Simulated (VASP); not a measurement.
# Mn3Sn: how cutoff and mesh change the moments, part 2 of 2

How far do the magnetic moments of Mn3Sn depend on cutoff and mesh? The starting structure is a measured crystal structure from the Crystallography Open Database. The reference starts from antiferromagnetic moments, in one pattern that fits into this cell.

VASP 6.6.1.

Results so far: reference 2.94 μB on Mn; a 3×3×4 mesh 2.93 μB on Mn.

## 4. Run with an 8×8×8 mesh (continued)

Level of this step: PBEsol, spin-polarised from an antiferromagnetic start; plane waves and PAW (Sn_d, Mn_pv) (VASP).

From OUTCAR (step 4):

```text
  Total      -10.7305382    -10.7305383     -8.9280159     -0.0000000      0.0000000      0.0000000
  in kB     -136.3129567   -136.3129567   -113.4150235     -0.0000000      0.0000000      0.0000000
  external PRESSURE =    -128.6803123 kB  Pullay stress =       0.0000000 kB

 POSITION                                       TOTAL-FORCE (eV/Angst)
 -----------------------------------------------------------------------------------
      2.83500      1.63679      3.39750         0.000000     -0.000000      0.000000
     -0.00000      3.27358      1.13250         0.000000     -0.000000      0.000000
      1.41466      4.09033      3.39750         0.291645      0.168381      0.000000
      4.24966      0.82003      1.13250         0.291645     -0.168381      0.000000
      0.00000      1.64006      3.39750         0.000000     -0.336763      0.000000
      1.42034      0.82003      1.13250        -0.291645     -0.168381     -0.000000
     -1.41466      4.09033      3.39750        -0.291645      0.168381      0.000000
      2.83500      3.27030      1.13250         0.000000      0.336763     -0.000000
 -----------------------------------------------------------------------------------
    total drift:                               -0.000001     -0.000000      0.000000

  FREE ENERGIE OF THE ION-ELECTRON SYSTEM (eV)
  ---------------------------------------------------
  free  energy   TOTEN  =       -64.4449231308 eV

  energy  without entropy=      -64.4494509469  energy(sigma->0) =      -64.44643240

 magnetization (x)
# of ion       s       p       d       tot
------------------------------------------
    1        0.009  -0.023   0.002  -0.011
    2       -0.009   0.023  -0.002   0.011
    3        0.018   0.021   2.888   2.926
    4       -0.018  -0.021  -2.888  -2.926
    5        0.018   0.021   2.888   2.926
    6       -0.018  -0.021  -2.888  -2.926
    7        0.018   0.021   2.888   2.926
    8       -0.018  -0.021  -2.888  -2.926
--------------------------------------------------
tot          0.000   0.000  -0.000  -0.000

[... 1 part as in an earlier step ...]

[... 2 further parts left out ...]
[key lines of the parts left out:]
E-fermi :   8.8145
```

An 8×8×8 mesh: the moments inside the Mn spheres have a mean size of 2.93 μB, and the cell carries 0.00 μB, with no gap.

## 5. Run with a cutoff of 550 eV

Against step 2 the input has ENCUT = 550.

Contents of INCAR:

```
SYSTEM = Mn3Sn
PREC = Accurate
ENCUT = 550
EDIFF = 1E-06
NELM = 150
ISMEAR = 1
SIGMA = 0.1
LREAL = .FALSE.
ALGO = Normal
GGA = PS
NBANDS = 69
ISPIN = 2
MAGMOM = 0 0 4 -4 4 -4 4 -4
LMAXMIX = 4
LORBIT = 11
LWAVE = .FALSE.
LCHARG = .FALSE.
KPAR = 4
```

Contents of POSCAR:

```
Mn3Sn
1.0
    5.6700000000      0.0000000000      0.0000000000
   -2.8350000000      4.9103640395      0.0000000000
    0.0000000000      0.0000000000      4.5300000000
Sn Mn
2 6
Direct
    0.6666666667      0.3333333333      0.7500000000
    0.3333333333      0.6666666667      0.2500000000
    0.6659999999      0.8330000000      0.7500000000
    0.8330000000      0.1670000001      0.2500000000
    0.1670000001      0.3340000001      0.7500000000
    0.3340000001      0.1670000001      0.2500000000
    0.1670000001      0.8330000000      0.7500000000
    0.8330000000      0.6659999999      0.2500000000
```

Contents of KPOINTS:

```
Automatic mesh
0
Gamma
6 6 6
0 0 0
```

PAW data sets: Sn_d and Mn_pv (PBE family, release 64).

Run with:

```console
$ mpirun -np 4 vasp_std
```

Log:

```text
[... set-up lines as in an earlier step ...]
 entering main loop
       N       E                     dE             d eps       ncg     rms          rms(c)
DAV:   1     0.145975164657E+04    0.14598E+04   -0.57428E+04  7852   0.239E+03
DAV:   2     0.125805771191E+03   -0.13339E+04   -0.12942E+04  7728   0.702E+02
DAV:   3    -0.583479319099E+02   -0.18415E+03   -0.17308E+03  7759   0.240E+02
DAV:   4    -0.702283422028E+02   -0.11880E+02   -0.11572E+02  9107   0.619E+01
[...]
DAV:  12    -0.644478756031E+02   -0.12685E-03   -0.21605E-04  8569   0.861E-02    0.775E-02
DAV:  13    -0.644478667099E+02    0.88931E-05   -0.50272E-05  8504   0.430E-02    0.228E-02
DAV:  14    -0.644478675931E+02   -0.88315E-06   -0.92753E-06  7775   0.185E-02
   1 F= -.64447868E+02 E0= -.64449485E+02  d E =0.485127E-02  mag=    -0.0000
```

Elapsed: 3.7 min, on 4 MPI ranks of AMD EPYC 7R43, shared host; peak memory 2.2 GiB.

From OUTCAR (step 5):

```text
  Total       -9.8423448     -9.8423448     -8.1299073     -0.0000000      0.0000000      0.0000000
  in kB     -125.0299934   -125.0299934   -103.2764321     -0.0000000      0.0000000      0.0000000
  external PRESSURE =    -117.7788063 kB  Pullay stress =       0.0000000 kB

 POSITION                                       TOTAL-FORCE (eV/Angst)
 -----------------------------------------------------------------------------------
      2.83500      1.63679      3.39750        -0.000000      0.000000     -0.000000
     -0.00000      3.27358      1.13250        -0.000000      0.000000     -0.000000
      1.41466      4.09033      3.39750         0.285155      0.164634     -0.000000
      4.24966      0.82003      1.13250         0.285155     -0.164634      0.000000
      0.00000      1.64006      3.39750        -0.000000     -0.329268      0.000000
      1.42034      0.82003      1.13250        -0.285155     -0.164634      0.000000
     -1.41466      4.09033      3.39750        -0.285155      0.164634     -0.000000
      2.83500      3.27030      1.13250        -0.000000      0.329268     -0.000000
 -----------------------------------------------------------------------------------
    total drift:                               -0.000001     -0.000000      0.000000

  FREE ENERGIE OF THE ION-ELECTRON SYSTEM (eV)
  ---------------------------------------------------
  free  energy   TOTEN  =       -64.4478675931 eV

  energy  without entropy=      -64.4527188634  energy(sigma->0) =      -64.44948468

 magnetization (x)
# of ion       s       p       d       tot
------------------------------------------
    1        0.010  -0.021   0.003  -0.008
    2       -0.010   0.021  -0.003   0.008
    3        0.018   0.021   2.898   2.937
    4       -0.018  -0.021  -2.898  -2.937
    5        0.018   0.021   2.898   2.937
    6       -0.018  -0.021  -2.898  -2.937
    7        0.018   0.021   2.898   2.937
    8       -0.018  -0.021  -2.898  -2.937
--------------------------------------------------
tot          0.000   0.000  -0.000  -0.000

[... 1 part as in an earlier step ...]

[... 2 further parts left out ...]
[key lines of the parts left out:]
E-fermi :   8.8061
```

A cutoff of 550 eV: the moments inside the Mn spheres have a mean size of 2.94 μB, and the cell carries 0.00 μB, with no gap.

## 6. The runs compared

```csv
run,mean size of the moment on Mn (μB),cell (μB),gap on the mesh (eV),core minutes
reference,2.94,0.0,none,7.33
a 3×3×4 mesh,2.93,0.0,none,3.8
an 8×8×8 mesh,2.93,0.0,none,15.7
a cutoff of 550 eV,2.94,0.0,none,14.9
```

Core minutes are wall time times ranks of the run shown, on a shared host.

## 7. What came out

| Property | Result |
| --- | --- |
| mean size of the moment on Mn, reference | 2.94 μB |
| mean size of the moment on Mn, a 3×3×4 mesh | 2.93 μB |
| mean size of the moment on Mn, an 8×8×8 mesh | 2.93 μB |
| mean size of the moment on Mn, a cutoff of 550 eV | 2.94 μB |

What this shows: The Mn moment is 2.94 μB in the reference and moves most with a 3×3×4 mesh, by -0.011 μB. On finer settings it changes by -0.010 μB with an 8×8×8 mesh and +0.001 μB with a cutoff of 550 eV. The functional and the magnetic order aren't tested here. Further runs on this material are not shown.

[Lines on the potential files, build, host, timing and source positions are cut from VASP's logs without a mark.]

[Logs are printed without paths, hosts, clocks, repeated set-up lines and the standing remarks that a program may print on its own settings, such as how far it seeks lower states.]

[Hosts, paths, dates, database ids (printed as entryN), source tags and the programs' standing remarks are cut or masked in the printed files.]
